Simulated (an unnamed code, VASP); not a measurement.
# Cross-check of SnS2 between VASP and the unnamed code, part 2 of 2

Aim: how closely do two programs agree when they are given the same cell, functional and k mesh? The cell is taken from a series of runs on this material, whose earlier steps may have relaxed, scaled, displaced or heated it; both programs get it as it stands. Other levels of theory on this material are compared in a session of their own.

VASP 6.6.1 and the unnamed code.

So far: The starting structure; VASP: zone-centre phonons, PBE.

### 3. The unnamed code: zone-centre phonons, PBE

Level of this step: the unnamed code beside VASP: Kohn-Sham DFT, plane waves, PBE (unnamed code).

The unnamed code runs on its PAW soft_1 files.

The same cell, functional and mesh now go to the unnamed code, which takes its cutoff from its data sets.

input.yaml

```yaml
crystal:
  lattice:
    - [3.5904314562, 0.0, 0.0]
    - [-1.7952157281, 3.1094048516, 0.0]
    - [0.0, 0.0, 29.504]
  atoms:
    - { symbol: Sn, position: [0.0, 0.0, 0.3389370933] }
    - { symbol: S, position: [0.3333333333, 0.6666666667, 0.3903284857] }
    - { symbol: S, position: [0.6666666667, 0.3333333333, 0.2875457009] }
  periodic: [true, true, false]
kpoints:
  mp_grid: { grid: [9, 9, 1] }
hamiltonian:
  xc: pbe
  pseudopotentials: { kind: paw, paw: { folder: soft_1 } }
scf:
  occupations: { method: fixed }
output:
  eigenvalues: true
phonons:
  method: dfpt
```

The run is started by

```
dft run input.yaml --threads 4 --pin off --max-ram 16384MiB --backend cpu --events-out ev --progress --plain --runs-dir out
```

Numbers of over 12 decimals in the logs are rounded to 6 here.

The log of the run:

```text
Warning: crystal.symmetry: narrowed to the stabiliser of the run's FFT grids — unitary ops 12 → 6. A phonons.method: dfpt run fills in the rows of the dynamical matrix that it does not solve by its symmetry operations, which is exact only for operations that map its FFT grids onto themselves: filled in by any other, the frequencies could depend on the order in which like atoms are typed, or, by more than the grids' own error, on where the crystal sits among the grids' points. Excluded: 6 operations. The run can therefore solve more perturbations, solve them on more k-points, or both, and cost more. [rest of the remark cut]
Engine: dft, aarch64-unknown-linux-gnu
Pseudopotentials: kind: paw
Pseudopotential: Sn, paw, valence charge 14, recommended cutoff 420 eV (normal), soft_1/Sn.paw
Pseudopotential: S, paw, valence charge 6, recommended cutoff 420 eV (normal), soft_1/S.paw
Functional definition: PBE
  parameter kappa = 0.804
  parameter beta = 0.066725
  exchange = pbe_x(kappa = kappa, mu = beta*pi^2/3)
  correlation = pbe_c(beta = beta)
Crystal: 3 atoms, lattice volume = 329.386 Å³
Basis set: ecut = 420 eV, 6321 PW (Γ), exchange–correlation on 48×48×400 points (8 copies of the dense FFT grid, shifted against one another)
Bands: 17, of which v1, the nominal top of the filled ones, is band 13 counted from 1 (12 counted from 0)
Symmetry: 12 space group operations
k-points: 25 of 81 (irreducible under 2 space group operations, time reversal used)
Non-local potential: Sn, projectors of the file, l = 0: 2, l = 1: 2, l = 2: 2, l = 3: 1
Non-local potential: S, projectors of the file, l = 0: 2, l = 1: 2, l = 2: 1
PAW form: soft (Blöchl's): semilocal exchange-correlation on the pseudo side does not see the compensation charge
PAW one-centre angular grid: Sn, 590 points (default); XC on 64 Gauss nodes
PAW one-centre angular grid: S, 110 points (default); XC on 64 Gauss nodes
Initial density: superposition of atomic densities (neutral atoms: chi_scale 0, normalization atom)
Initial wavefunctions: pseudopotential atomic-orbital guess
Functional: x = pbe(κ = 0.804, μ = 0.219515), c = pbe(β = 0.066725)
SCF iter   1: F=—  HF=-7830.002886 eV  |F-HF|=—  |Δ(HF+E_count)|=         —  Δρ=1.84e-2  dr2=1.73e0  ethr=3.10e-3  ⟨swp⟩=8.2  Hψ=2811  notcnv=0  defer=44
preconditioner: auto → none  [insulator: Δε(μ)=2.032 eV  Ē_g=15.713 eV  n_scr=16 (ndim 8)  ℏωp=10.4 eV  f_vac=0.760  ε∞_Penn≈1.4]
SCF iter   2: F=—  HF=-7829.576901 eV  |F-HF|=—  |Δ(HF+E_count)|=   4.26e-1  Δρ=8.57e-3  dr2=3.95e-1  ethr=3.10e-3  ⟨swp⟩=5.1  Hψ=1388  notcnv=0  defer=42
SCF iter   3: F=—  HF=-7829.501477 eV  |F-HF|=—  |Δ(HF+E_count)|=   7.54e-2  Δρ=4.48e-3  dr2=7.38e-2  ethr=1.52e-3  ⟨swp⟩=4.6  Hψ=946  notcnv=0  defer=47
SCF iter   4: F=—  HF=-7829.493412 eV  |F-HF|=—  |Δ(HF+E_count)|=   8.06e-3  Δρ=1.91e-3  dr2=8.27e-3  ethr=2.84e-4  ⟨swp⟩=3.9  Hψ=995  notcnv=0  defer=48
SCF iter   5: F=—  HF=-7829.493373 eV  |F-HF|=—  |Δ(HF+E_count)|=   3.98e-5  Δρ=3.96e-4  dr2=3.37e-4  ethr=3.18e-5  ⟨swp⟩=3.7  Hψ=753  notcnv=0  defer=49
SCF iter   6: F=—  HF=-7829.493470 eV  |F-HF|=—  |Δ(HF+E_count)|=   9.78e-5  Δρ=6.40e-5  dr2=9.97e-6  ethr=1.30e-6  ⟨swp⟩=2.9  Hψ=913  notcnv=0  defer=49
SCF iter   7: F=—  HF=-7829.493477 eV  |F-HF|=—  |Δ(HF+E_count)|=   6.54e-6  Δρ=2.86e-5  dr2=3.09e-6  ethr=3.84e-8  ⟨swp⟩=3.3  Hψ=969  notcnv=0  defer=49
SCF iter   8: F=—  HF=-7829.493474 eV  |F-HF|=—  |Δ(HF+E_count)|=   3.11e-6  Δρ=1.12e-5  dr2=4.28e-7  ethr=1.19e-8  ⟨swp⟩=2.5  Hψ=764  notcnv=0  defer=49
SCF iter   9: F=—  HF=-7829.493457 eV  |F-HF|=—  |Δ(HF+E_count)|=   1.67e-5  Δρ=1.81e-6  dr2=1.16e-8  ethr=1.65e-9  ⟨swp⟩=2.5  Hψ=874  notcnv=0  defer=49
SCF iter  10: F=—  HF=-7829.493457 eV  |F-HF|=—  |Δ(HF+E_count)|=   4.51e-9  Δρ=1.72e-7  dr2=2.04e-10  ethr=4.47e-11  ⟨swp⟩=3.3  Hψ=994  notcnv=0  defer=49
SCF iter  11: F=-7829.493457 eV  HF=-7829.493457 eV  |F-HF|=1.00e-11  |Δ(HF+E_count)|=  3.18e-11  Δρ=9.05e-8  dr2=2.11e-11  ethr=1.00e-12  ⟨swp⟩=26.7  Hψ=5527  notcnv=0
SCF 1 converged in 11 iterations: F = -7829.493457 eV  dr2 = 2.11e-11
  greatest PAW one-centre occupation: 0.993 electrons in one spin orbital (limit 2), on the Sn atom at site 0 (counted from 0), in its partial waves of l = 2
DFPT response loops at Γ: preconditioner auto → none (the input reference at scf.mixing.eps_inf says where Resta's filter doesn't serve); β = 0.50; Broyden in place of MSR1
SCF converged after 11 iterations
Free energy (F): -7829.493457 eV
Harris-Foulkes:  -7829.493457 eV  (|F-HF|=1.00e-11)
Internal energy: -7829.493457 eV  (E = F + TS)
E sigma→0 (E₀):  -7829.493457 eV
Fermi energy:    -6.571545 eV
--- Per-component energies (eV) ---
  E_band       = -457.942323
  E_kinetic    = 379.711994
  E_local      = -34411.944766  (includes V_loc(G=0)·N_el)
  E_nonlocal   = 214.538329
  E_hartree    = 16975.382440
  E_xc         = -302.583452
  E_vxc        = -244.416812  (∫ρ·V_xc dr)
  E_paw        = -5589.218894  (= ΣΔE_a)
  E_vpaw       = -346.596404  (= ΣTr[D̂ρ^β])
  E_aug_tail   = 0.000299  (compensation charges beyond the density's cutoff)
  E_ewald      = 14904.620592
  E_smearing   = -0.000000  (= −TS)
  E_closure    = -0.000000  (closes the sum)
  Σ components = -7829.493457   (vs F -7829.493457, Δ=0.00e0)
--- Band table (eV; the first three rows and the last of 25) ---
  k-point 0: bands = [... 9 lower, -7.0107, -7.0107, -6.6288, -6.6288, -3.9863, -2.5658, -0.9863, -0.9863]
  k-point 1: bands = [... 9 lower, -7.7119, -7.3664, -7.1990, -6.5715, -3.5673, -1.9623, -1.2198, -0.6978]
  k-point 2: bands = [... 9 lower, -8.2576, -7.9630, -7.5214, -6.6479, -3.7597, -1.6976, -0.5386, -0.1921]
  k-point 24: bands = [... 9 lower, -9.7924, -8.6776, -7.8464, -7.0791, -3.8669, -1.1413, -0.5016, 0.2899]
--- Phonons (Γ-DFPT): 6 representative perturbations + reference, on 25 of 81 k-points (Σ response iterations 30) ---
  ASR residual: 2.971e-4 → 0.000e0 eV/Å²; symmetrization residual: 8.841e-6 eV/Å²
  The last average, over the group as it would stand without the narrowing to the FFT grids, took up to 1.747e-6 eV/Å² of the zone centre's force constants
  ASR residual per site (eV/Å²): 2.97e-4 1.10e-4 1.12e-4
  Γ frequencies (cm⁻¹): 0.00 0.00 0.00 190.57 190.57 206.45 206.45 312.13 364.16
  non-analytic LO–TO correction: not included (Born effective charges unavailable; polar crystals: no LO–TO splitting at Γ)
```

Wall time 24 s (4 threads of Arm Neoverse V2, shared host); peak memory 0.93 GiB.

### 4. Differences

Known differences besides the potentials themselves: fixed occupations in the unnamed code, narrow Gaussian smearing in VASP; the unnamed code cuts the interaction across the vacuum, VASP repeats the sheet with a dipole correction (LDIPOL); the cutoff is 420 eV in the unnamed code and 500 eV in VASP. Total energies have different zeros and are not compared.

Compared:

| quantity | unnamed code | VASP | difference |
| --- | --- | --- | --- |
| frequency 1 of the sorted lists (cm⁻¹) | 0.0 | -54.3 | +54.3 |

That frequency is where the two lists differ most. Here are all the zone-centre modes by rising frequency (cm⁻¹; imaginary ones negative). Three are rigid translations and should lie at zero:

| program | modes |
| --- | --- |
| unnamed code | 0.0, 0.0, 0.0, 190.6, 190.6, 206.4, 206.4, 312.1, 364.2 |
| VASP | -54.3, -0.7, -0.7, 189.4, 189.4, 204.5, 204.5, 312.6, 382.0 |

Not compared: the zone-centre modes one by one (VASP has an acoustic mode far from zero). Where the cell holds vacuum, a pressure given here is an average over it and none of the material.

### 5. Outcome

```
difference in frequency 1 of the sorted lists (zone-centre phonons, PBE) : 54 cm⁻¹
```

The difference in frequency 1 of the sorted lists is 54 cm⁻¹ (zone-centre phonons, PBE). What causes the difference of the zone-centre phonons, PBE pair stays open here. 3 further pairs of this series are not shown here. Such differences can come from data sets, numerical settings and the points named under the comparisons, not from the functional's error against experiment.

### Going back: the dipole correction in a response run

The run discussed here is shown in an earlier part, not in this one.

The input of VASP's phonon run of SnS2 at PBE combines linear response (IBRION = 8) with the dipole correction (LDIPOL). VASP doesn't warn of that, but in this version the combination can spoil the modes that move atoms along the normal. The modes show it: a free slab can be moved in any direction at no cost, so three of them must be zero, yet only two lie within 10 cm⁻¹ of zero.

The rerun leaves the dipole correction out. Changes to INCAR:

```diff
-LDIPOL = .TRUE.
-IDIPOL = 3
-DIPOL = 0.5 0.5 0.339
-LVHAR = .TRUE.
-KPAR = 2
+KPAR = 4
```

KPAR shares the k points among the ranks. The runs of the test:

| run | LDIPOL |
| --- | --- |
| first run | on |
| rerun | off |
| finite displacements | on |

The modes in cm⁻¹, with imaginary ones negative and each column sorted, so that a row need not be the same vibration throughout:

| no. | first run | rerun | finite displacements | unnamed code, unchanged |
| --- | --- | --- | --- | --- |
| 1 | -54.3 | -0.7 | -0.3 | 0.0 |
| 2 | -0.7 | -0.7 | -0.3 | 0.0 |
| 3 | -0.7 | -0.1 | -0.1 | 0.0 |
| 4 | 189.4 | 189.4 | 189.3 | 190.6 |
| 5 | 189.4 | 189.4 | 189.3 | 190.6 |
| 6 | 204.5 | 204.5 | 204.7 | 206.4 |
| 7 | 204.5 | 204.5 | 204.7 | 206.4 |
| 8 | 312.6 | 312.4 | 312.3 | 312.1 |
| 9 | 382.0 | 364.5 | 365.1 | 364.2 |

Finite displacements (IBRION = 6) are an independent check, and do work with the dipole correction. Row by row, the rerun and that check differ by at most 0.7 cm⁻¹. The first run was on 2 MPI ranks of Intel Xeon 6975P-C (Granite Rapids), shared host. The new runs used another build of VASP 6.6.1, on 4 MPI ranks of AMD EPYC (Zen 3) in a virtual machine, shared host.

Row by row, the first run and the rerun differ most at no. 1 (-54.3 against -0.7 cm⁻¹) and no. 9 (382.0 against 364.5 cm⁻¹). Row by row, the rerun and the unnamed code differ by at most 2.0 cm⁻¹. The new values replace the first ones. The other numbers above are still those of the first settings.

[Lines on the potential files, build, host, timing and source positions are cut from VASP's logs without a mark.]

[Logs are printed without paths, hosts, clocks, repeated set-up lines and the standing remarks that a program may print on its own settings, such as how far it seeks lower states.]

[Hosts, paths, dates, database ids (printed as entryN), source tags and the programs' standing remarks are cut or masked in the printed files.]

[VASP runs that did not converge can be left out without a line of their own.]
